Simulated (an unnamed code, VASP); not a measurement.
# Mo2N in two plane-wave programs, part 2 of 2

Aim: how closely do two programs agree when they are given the same cell, functional and k mesh? The structure shown is the end of the unnamed-code relaxation below.

VASP 6.6.1 and the unnamed code.

So far: The structure; the unnamed code: relaxation, LDA; VASP: single point, LDA, pair 1.

## 4. Side by side

Known differences besides the potentials themselves: the unnamed code cuts the interaction across the vacuum, VASP repeats the sheet with a dipole correction; the cutoff is 420 eV in the unnamed code and 520 eV in VASP; VASP's log shows a relativistic correction to its local exchange, the unnamed code's none. Total energies have different zeros and are not compared.

Forces (eV/Å; atoms numbered as in POSCAR):

```
atom      unnamed x, y, z          VASP x, y, z
  N1  0.000, 0.000, 0.000   0.000, 0.000, 0.000
 Mo2  0.000, 0.000, 0.000   0.000, 0.000, 0.066
 Mo3  0.000, 0.000, 0.000  0.000, 0.000, -0.066
```

The forces differ by 31 meV/Å r.m.s., where the r.m.s. force is 0.000 eV/Å in the unnamed code and 0.031 eV/Å in VASP: the atoms lie near their places of rest in the unnamed code, so a percentage would say little (all taken over all components). With vacuum in the cell, a pressure given here is an average over mostly empty space and none of the material.

## 5. The unnamed code: relaxation, LDA

This run makes the geometry at which the two programs are then compared.

The structure compared here is the end of the unnamed-code relaxation.

The input, input.yaml:

```yaml
crystal:
  lattice:
    - [2.95, 0.0, 0.0]
    - [-1.475, 2.55477, 0.0]
    - [0.0, 0.0, 20.0]
  atoms:
    - { symbol: "N", position: [0.0, 0.0, 0.5] }
    - { symbol: Mo, position: [0.333333, 0.666667, 0.56] }
    - { symbol: Mo, position: [0.666667, 0.333333, 0.44] }
  periodic: [true, true, false]
kpoints:
  mp_grid: { grid: [18, 18, 1] }
hamiltonian:
  xc: lda
scf:
  occupations: { method: gaussian, width: 0.1 }
output:
  forces: true
  stress: true
  eigenvalues: true
  write_density: true
  write_potential: true
  elf: true
  volumetric_format: npy
relax:
  adjacent_minimum: "off"
  f_tol: 0.005
  max_steps: 80
  cell: { stress_2d_tol: 0.02 }
```

Launch:

```
$ dft run input.yaml --threads 8 --pin off --max-ram 14336MiB --backend cpu --events-out ev --progress --plain --runs-dir out
```

Numbers of over 12 decimals in the logs are rounded to 6 here.

Output:

```text
[...]
--- Band table (eV; the first three rows and the last of 37) ---
[...]
--- Relaxed structure (9 steps of the walk, 9 accepted, 2 SCFs on fresh bases) ---
[...]
cell:  # Å, volume = 188.5068 Å³
    - [2.758768, 0, 0]
    - [-1.379384, 2.389163, 0]
    - [0, 0, 28.6]
  atoms:
    - { symbol: N, position: [0, 0, 0.349650] }
    - { symbol: Mo, position: [0.333333, 0.666667, 0.397554] }
    - { symbol: Mo, position: [0.666667, 0.333333, 0.301746] }
[key lines of the parts left out:]
SCF converged after 6 iterations
Free energy (F): -10057.570957 eV
Fermi energy:    -5.362922 eV
P = ½ c Tr σ = 0.0010 N/m
```

Elapsed: 18 s, on 8 threads of Arm Neoverse V2, shared host.

## 6. VASP: single point, LDA, pair 2

The same cell, functional (in two slightly different forms), mesh and smearing now go to VASP, with its own data sets.

The input, INCAR:

```
SYSTEM = Mo2N
PREC = Accurate
ENCUT = 520
EDIFF = 1E-06
NELM = 120
ISMEAR = 0
SIGMA = 0.1
LREAL = .FALSE.
ALGO = Normal
GGA = PW92
NBANDS = 22
LASPH = .TRUE.
LORBIT = 11
LWAVE = .FALSE.
LCHARG = .FALSE.
ISIF = 2
LDIPOL = .TRUE.
IDIPOL = 3
DIPOL = 0.5 0.5 0.35
LVHAR = .TRUE.
GGA_COMPAT = .FALSE.
NELMDL = -8
KPAR = 2
```

The input, POSCAR:

```
Mo2N
1.0
    2.7587677785      0.0000000000      0.0000000000
   -1.3793838892      2.3891629793      0.0000000000
    0.0000000000      0.0000000000     28.6000000000
N Mo
1 2
Direct
    0.0000000000      0.0000000000      0.3496503497
    0.3333333333      0.6666666667      0.3975544587
    0.6666666667      0.3333333333      0.3017462406
```

The input, KPOINTS:

```
Automatic mesh
0
Gamma
18 18 1
0 0 0
```

Potentials, in the order of the species: N and Mo_sv (LDA family, release 64).

Launch:

```
$ mpirun -np 2 vasp_std
```

Output:

```text
[banner, memory and clock lines left out]
running    2 mpi-ranks, on    1 nodes
[...]
[... a notice as in an earlier step ...]

 LDA part: xc-table for (Slater(with rela. corr.)+PW92), standard interpolation
 POSCAR, INCAR and KPOINTS ok, starting setup
[...]
entering main loop
       N       E                     dE             d eps       ncg     rms          rms(c)
DAV:   1     0.300673996735E+03    0.30067E+03   -0.19008E+04  2204   0.121E+03
DAV:   2    -0.161234545311E+02   -0.31680E+03   -0.30592E+03  1954   0.359E+02
DAV:   3    -0.347183060738E+02   -0.18595E+02   -0.17725E+02  2072   0.768E+01
DAV:   4    -0.352601026507E+02   -0.54180E+00   -0.53545E+00  1952   0.115E+01
[...]
DAV:  23    -0.313789036446E+02   -0.47719E-05   -0.15339E-07  1080   0.104E-03    0.158E-04
DAV:  24    -0.313789062164E+02   -0.25717E-05   -0.90959E-08  1046   0.539E-04    0.239E-04
DAV:  25    -0.313789069277E+02   -0.71135E-06   -0.25133E-08   940   0.387E-04
   1 F= -.31378907E+02 E0= -.31372477E+02  d E =-.128606E-01
```

Hardware: 2 MPI ranks of Intel Xeon 6975P-C (Granite Rapids), shared host.

From OUTCAR (step 6):

```text
  Total        0.2461066      0.2461066      0.1470947      0.0000000      0.0000000      0.0000000
  in kB        2.0917361      2.0917361      1.2502030      0.0000000      0.0000000      0.0000000
  external PRESSURE =       1.8112251 kB  Pullay stress =       0.0000000 kB

 POSITION                                       TOTAL-FORCE (eV/Angst)
 -----------------------------------------------------------------------------------
      0.00000      0.00000     10.00000         0.000000     -0.000000     -0.000000
     -0.00000      1.59278     11.37006        -0.000000      0.000000      0.066095
      1.37938      0.79639      8.62994         0.000000     -0.000000     -0.066095
 -----------------------------------------------------------------------------------
    total drift:                                0.000000     -0.000000      0.000054

  FREE ENERGIE OF THE ION-ELECTRON SYSTEM (eV)
  ---------------------------------------------------
  free  energy   TOTEN  =       -31.3789069277 eV

  energy  without entropy=      -31.3660463045  energy(sigma->0) =      -31.37247662

[... 1 part as in an earlier step ...]

[... 2 further parts left out ...]
[key lines of the parts left out:]
E-fermi :  -1.8512
```

The run ends at a pressure of 0.18 GPa, with forces up to 0.066 eV/Å.

## 7. Differences

What differs besides the data sets and the points named for the pairs above, as far as they apply: the unnamed code takes its cutoff from its data sets, VASP runs at 520 eV. Total energies have different zeros and are not compared.

Forces (eV/Å; atoms numbered as in POSCAR):

```
atom      unnamed x, y, z          VASP x, y, z
  N1  0.000, 0.000, 0.000   0.000, 0.000, 0.000
 Mo2  0.000, 0.000, 0.000   0.000, 0.000, 0.066
 Mo3  0.000, 0.000, 0.000  0.000, 0.000, -0.066
```

The forces differ by 31 meV/Å r.m.s., where the r.m.s. force is 0.000 eV/Å in the unnamed code and 0.031 eV/Å in VASP: the atoms lie near their places of rest in the unnamed code, so a percentage would say little (all taken over all components). With vacuum in the cell, a pressure given here is an average over mostly empty space and none of the material.

## 8. Summary of results

```
r.m.s. force difference (single point, LDA, pair 1) : 31 meV/Å
r.m.s. force difference (single point, LDA, pair 2) : 31 meV/Å
```

In words: The r.m.s. force difference is 31 meV/Å (single point, LDA, pair 2), beyond the 12 meV/Å picked in this series as the mark of a large difference. What causes the difference of the single point, LDA, pair 1 pair stays open here. What causes the difference of the single point, LDA, pair 2 pair stays open here. 1 further run of this series is not shown here. How closely two codes agree says nothing of how well the functional describes the real material.

[Lines on the potential files, build, host, timing and source positions are cut from VASP's logs without a mark.]

[Logs are printed without paths, hosts, clocks, repeated set-up lines and the standing remarks that a program may print on its own settings, such as how far it seeks lower states.]

[Hosts, paths, dates, database ids (printed as entryN), source tags and the programs' standing remarks are cut or masked in the printed files.]
